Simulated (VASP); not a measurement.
# CuO (Cccm) in VASP: single point with PBEsol

Aim: the single point of CuO with PBEsol.

Everything below comes from runs of VASP 6.6.1. Logs are shortened: lines on timing, memory, paths and dates and some standing lists are left out, and cuts for length are marked.

## (1) The crystal as given

It takes space group Cccm (No. 66, orthorhombic). The conventional cell has a = 4.083 Å, b = 4.112 Å, c = 5.101 Å, α = 90.00°, β = 90.00°, γ = 90.00°. Cu (site symmetry 2/m) has 4 O at 1.93 Å as nearest neighbours. O (site symmetry 222) is surrounded by 4 Cu at 1.93 Å.

## (2) Single point, PBEsol

The input, INCAR:

```
ALGO = Normal
EDIFF = 1E-7
ENCUT = 520
GGA = PS
ICORELEVEL = 1
ISIF = 2
ISMEAR = 1
LASPH = True
LCHARG = False
LREAL = Auto
LWAVE = False
NELM = 80
PREC = Accurate
SIGMA = 0.1
```

The input, KPOINTS:

```
k-points
0
Gamma
  15 7 21
```

The input, POSCAR:

```
CuO
1.0
    2.8972471000      0.0000000000      0.0000000000
   -2.9178667700      5.8665739500      0.0000000000
    0.0205279800     -1.4307075900      2.5192648100
Cu O
2 2
Direct
    0.0000000000      0.0000000000      0.5000000000
    0.0000000000      0.5000000000      0.5000000000
    0.7500750000      0.2500000000      0.7500750000
    0.2499250000      0.7500000000      0.2499250000
```

Potentials or basis: VASP PAW PBE potentials, release 64 (Cu, O).

On the command line:

```sh
$ cat potpaw_PBE.64/Cu/POTCAR potpaw_PBE.64/O/POTCAR > POTCAR
$ mpirun -np 1 vasp_std > vasp.out
```

OUTCAR:

```text
EDIFF = 1E-7
   ENCUT = 520
   GGA = PS
   ISIF = 2
   ISMEAR = 1
   LASPH = True
   LREAL = Auto
   NELM = 80
   PREC = Accurate

 ion  position               nearest neighbor table
   1  0.000  0.000  0.500-   3 1.93   4 1.93   3 1.93   4 1.93
   2  0.000  0.500  0.500-   4 1.93   3 1.93   4 1.93   3 1.93
   3  0.750  0.250  0.750-   1 1.93   2 1.93   1 1.93   2 1.93
   4  0.250  0.750  0.250-   1 1.93   2 1.93   1 1.93   2 1.93

  LATTYP: Found a simple monoclinic cell.
 ALAT       =     4.1118159989
 B/A-ratio  =     1.2406522337
 C/A-ratio  =     1.5800260289
 COS(beta)  =    -0.9493514485

  Lattice vectors:

 A1 = (   2.9177750800,  -1.4307075900,   2.5192648100)
 A2 = (  -0.0000916900,   4.4358663600,   2.5192648100)
 A3 = (  -5.8150221800,   1.4307075900,  -2.5192648100)

Analysis of symmetry for initial positions (statically):
=====================================================================
 Subroutine PRICEL returns:
 Original cell was already a primitive cell.

 Routine SETGRP: Setting up the symmetry group for a
 simple monoclinic supercell.

 Subroutine GETGRP returns: Found  2 space group operations
 (whereof  2 operations were pure point group operations)
 out of a pool of  4 trial point group operations.

The static configuration has the point symmetry S_2 .

Analysis of symmetry for dynamics (positions and initial velocities):
=====================================================================
 Subroutine PRICEL returns:
 Original cell was already a primitive cell.

 Routine SETGRP: Setting up the symmetry group for a
 simple monoclinic supercell.

 Subroutine GETGRP returns: Found  2 space group operations
 (whereof  2 operations were pure point group operations)
 out of a pool of  4 trial point group operations.

The dynamic configuration has the point symmetry S_2 .

 Subroutine INISYM returns: Found  2 space group operations
 (whereof  2 operations are pure point group operations),
 and found     1 'primitive' translations

----------------------------------------------------------------------------------------

                                     Primitive cell

  volume of cell :      42.8197

  direct lattice vectors                    reciprocal lattice vectors
     2.897247100  0.000000000  0.000000000     0.345155234  0.171670381  0.094680312
    -2.917866770  5.866573950  0.000000000     0.000000000  0.170457239  0.096803824
     0.020527980 -1.430707590  2.519264810     0.000000000  0.000000000  0.396941201
[... 116 lines left out ...]
   ISIF   =      2    stress and relaxation
   ISYM   =      2    0-nonsym 1-usesym 2-fastsym
   POTIM  = 0.5000    time-step for ionic-motion
   TEBEG  =    0.0;   TEEND  =   0.0 temperature during run
   PSTRESS=    0.0 pullay stress
   NELECT =      34.0000    total number of electrons
   NUPDOWN=      -1.0000    fix difference up-down
   EMIN   =  10.00;   EMAX   =-10.00  energy-range for DOS
   EFERMI =   0.00;   METHOD = LEGACY
   ISMEAR =     1;   SIGMA  =   0.10  broadening in eV -4-tet -1-fermi 0-gaus
   EFERMI_NEDOS =   21; number of points for ismear=-14 and -15
   IALGO  =     38    algorithm
   IMIX   =      4    mixing-type and parameters
     AMIX     =   0.40;   BMIX     =  1.00
     AMIX_MAG =   1.60;   BMIX_MAG =  1.00
  volume/ion in A,a.u.               =      10.70        72.24
  Fermi-wavevector in a.u.,A,eV,Ry     =   1.515956  2.864741 31.267842  2.298122
  Thomas-Fermi vector in A             =   2.625410
   LORBIT       =      0    0 simple, 1 ext, 2 COOP (PROOUT), +10 PAW based schemes
   GGA     = PS    functional components
   LHFCALC =     F    Hartree Fock is set to
   AEXX    =    0.0000 exact exchange contribution
   IVDW    =     0    specifies the selected vdW correction
   LEPSILON=     F    determine dielectric tensor
   LRPA    =     F    only Hartree local field effects (RPA)
 non-spin polarized calculation
 Methfessel and Paxton  Order N= 1 SIGMA  =   0.10
  energy-cutoff  :      520.00
  volume of cell :       42.82
 maximum number of plane-waves:      1175
 NGX is ok and might be reduce to    24
   NGX = 11   NGY = 25   NGZ = 11

 number of electron      34.0000009 magnetization

 Free energy of the ion-electron system (eV)
  ---------------------------------------------------
  ext. energy  EPLUGINS =         0.00000000
  ---------------------------------------------------
  free energy    TOTEN  =       -21.48058781 eV

  energy without entropy =      -21.48047555  energy(sigma->0) =      -21.48055039

 the core state eigenenergies are
   1-  1s  -8843.8613  2s  -1056.1638  2p   -910.6244  3s   -107.7641  3p    -65.1205

   2-  1s  -8843.8636  2s  -1056.1661  2p   -910.6267  3s   -107.7659  3p    -65.1223

   3-  1s   -502.0296
   4-  1s   -502.0296

 E-fermi :   5.1776     XC(G=0): -11.7848

 val. band max:        5.1762914686   @ k =  -0.0667   0.4286   0.0476
 cond. band min:       5.1777934065   @ k =  -0.0667  -0.1429   0.2857
 fundamental gap:      0.0015019379
 Fermi energy:         5.1776448088

 k-point     1 :       0.0000    0.0000    0.0000
  band No.  band energies     occupation
      1     -14.8765      2.00000
      2     -13.4572      2.00000
      3      -3.3475      2.00000
      4      -0.5281      2.00000
      5      -0.5131      2.00000
      6       1.2261      2.00000
[... 565 lines left out ...]
     20       9.8310      0.00000
     21      14.5980      0.00000

 [... further k-points ...]

------------------------ aborting loop because EDIFF is reached ----------------------------------------

  FORCE on cell =-STRESS in cart. coord.  units (eV):
  Direction    XX          YY          ZZ          XY          YZ          ZX
  --------------------------------------------------------------------------------------
  -------------------------------------------------------------------------------------
  Total        0.0115733      0.0043386      0.0039042      0.0046215      0.0066513     -0.0121644
  in kB        0.4330354      0.1623381      0.1460832      0.1729204      0.2488698     -0.4551539
  external PRESSURE =       0.2471522 kB  Pullay stress =       0.0000000 kB

 VOLUME and BASIS-vectors are now :
 -----------------------------------------------------------------------------
  energy-cutoff  :      520.00
  volume of cell :       42.82
      direct lattice vectors                 reciprocal lattice vectors
     2.897247100  0.000000000  0.000000000     0.345155234  0.171670381  0.094680312
    -2.917866770  5.866573950  0.000000000     0.000000000  0.170457239  0.096803824
     0.020527980 -1.430707590  2.519264810     0.000000000  0.000000000  0.396941201

 POSITION                                       TOTAL-FORCE (eV/Angst)
 -----------------------------------------------------------------------------------
      0.01026     -0.71535      1.25963         0.000000     -0.000000      0.000000
     -1.44867      2.21793      1.25963         0.000000     -0.000000      0.000000
      1.45908      0.39351      1.88964        -0.001220     -0.000770     -0.001840
     -1.45918      4.04236      0.62963         0.001220      0.000770      0.001840
 -----------------------------------------------------------------------------------
    total drift:                               -0.000000      0.000000     -0.000000

  FREE ENERGIE OF THE ION-ELECTRON SYSTEM (eV)
  ---------------------------------------------------
  free  energy   TOTEN  =       -21.4805878092 eV

  energy  without entropy=      -21.4804755459  energy(sigma->0) =      -21.48055039
```

OSZICAR:

```text
N       E                     dE             d eps       ncg     rms          rms(c)
DAV:   1     0.309565471482E+03    0.30957E+03   -0.16875E+04 47350   0.252E+03
DAV:   2     0.184685509758E+02   -0.29110E+03   -0.27641E+03 47320   0.439E+02
DAV:   3    -0.258130207879E+02   -0.44282E+02   -0.42091E+02 63650   0.193E+02
DAV:   4    -0.276123978372E+02   -0.17994E+01   -0.17778E+01 63343   0.395E+01
DAV:   5    -0.276409710926E+02   -0.28573E-01   -0.28520E-01 61156   0.459E+00    0.178E+01
DAV:   6    -0.252978335003E+02    0.23431E+01   -0.56467E+01 69073   0.191E+02    0.137E+01
DAV:   7    -0.213104926587E+02    0.39873E+01   -0.12322E+01 54903   0.139E+02    0.283E+00
DAV:   8    -0.215299900018E+02   -0.21950E+00   -0.27979E+00 51029   0.118E+01    0.175E+00
DAV:   9    -0.214924384319E+02    0.37552E-01   -0.15460E-01 76904   0.913E+00    0.726E-01
DAV:  10    -0.214894538053E+02    0.29846E-02   -0.66238E-02 73901   0.860E+00    0.873E-01
DAV:  11    -0.214834033022E+02    0.60505E-02   -0.24799E-02 75927   0.543E+00    0.439E-01
DAV:  12    -0.214806443796E+02    0.27589E-02   -0.10781E-02 76403   0.147E+00    0.124E-01
DAV:  13    -0.214805876109E+02    0.56769E-04   -0.84882E-04 71598   0.613E-01    0.440E-02
DAV:  14    -0.214805883214E+02   -0.71051E-06   -0.98285E-05 73844   0.179E-01    0.127E-02
DAV:  15    -0.214805878209E+02    0.50045E-06   -0.10532E-05 73716   0.892E-02    0.161E-03
DAV:  16    -0.214805878092E+02    0.11736E-07   -0.54737E-07 54209   0.925E-03
   1 F= -.21480588E+02 E0= -.21480550E+02  d E =-.112263E-03
```

Wall time 24 min (1 thread of AMD EPYC 9R45 (Zen 5), shared host); peak memory 0.61 GiB.

What came out:

- Free energy: -21.4806 eV
- Pressure: 0.0 GPa
- Band gap on the k mesh: none (metal or under the smearing width)

Forces in eV/Å, atoms in the order of the input:
```
Cu   0.000  0.000  0.000
Cu   0.000  0.000  0.000
O   -0.001 -0.001 -0.002
O    0.001  0.001  0.002
```

Levels at points of the mesh, in eV from the Fermi level:
| k point | band 13 | band 14 | band 15 | band 16 | band 17 | band 18 | band 19 | band 20 | band 21 |
| --- | --- | --- | --- | --- | --- | --- | --- | --- | --- |
| (0.00, 0.00, 0.00) | -2.51 | -2.48 | -2.39 | -2.00 | 0.68 | 0.69 | 1.44 | 6.00 | 7.39 |

Core levels (eV, on the scale of the bands):
```tsv
atom	levels
1 Cu	1s -8843.9, 2s -1056.2, 2p -910.6, 3s -107.8, 3p -65.1
2 Cu	1s -8843.9, 2s -1056.2, 2p -910.6, 3s -107.8, 3p -65.1
3 O	1s -502.0
4 O	1s -502.0
```

Caveat: the PAW data sets were made with another functional, which shifts forces and pressure a little; the run has no spin polarisation; semilocal functionals often make such compounds metallic where correlation or magnetic order opens a gap, which also shifts bond lengths. With open d or f shells a metallic result of PBEsol can be an artefact of self-interaction; +U or a hybrid may open a gap.

A closer look at the VASP input:

The output of the VASP run above holds a warning:

```
You have a (more or less) 'small supercell' and for smaller cells
it is recommended to use the reciprocal-space projection scheme!
The real-space optimization is not efficient for small cells and it
is also less accurate ...
Therefore, set LREAL=.FALSE. in the INCAR file.
```

LREAL = Auto evaluates the projectors on a real-space grid. That approximation is meant to save time in large cells, and LREAL = .FALSE. avoids its error.

The run was repeated with this line in the INCAR, and nothing else changed:

```
LREAL = .FALSE.
```

The warning no longer appears.

|  | first run | second run |
| --- | --- | --- |
| energy per atom, σ → 0 (eV) | -5.3701 | -5.3697 |
| pressure (GPa) | 0.02 | 0.04 |
| largest force on an atom (eV/Å) | 0.002 | 0.002 |

Here the changes are small in absolute terms, which could only be known by checking.

Both runs used VASP 6.6.1, the later one in a build with local bug fixes. The second took 18 min on one core of an Intel Xeon Platinum 8375C, on a shared host.
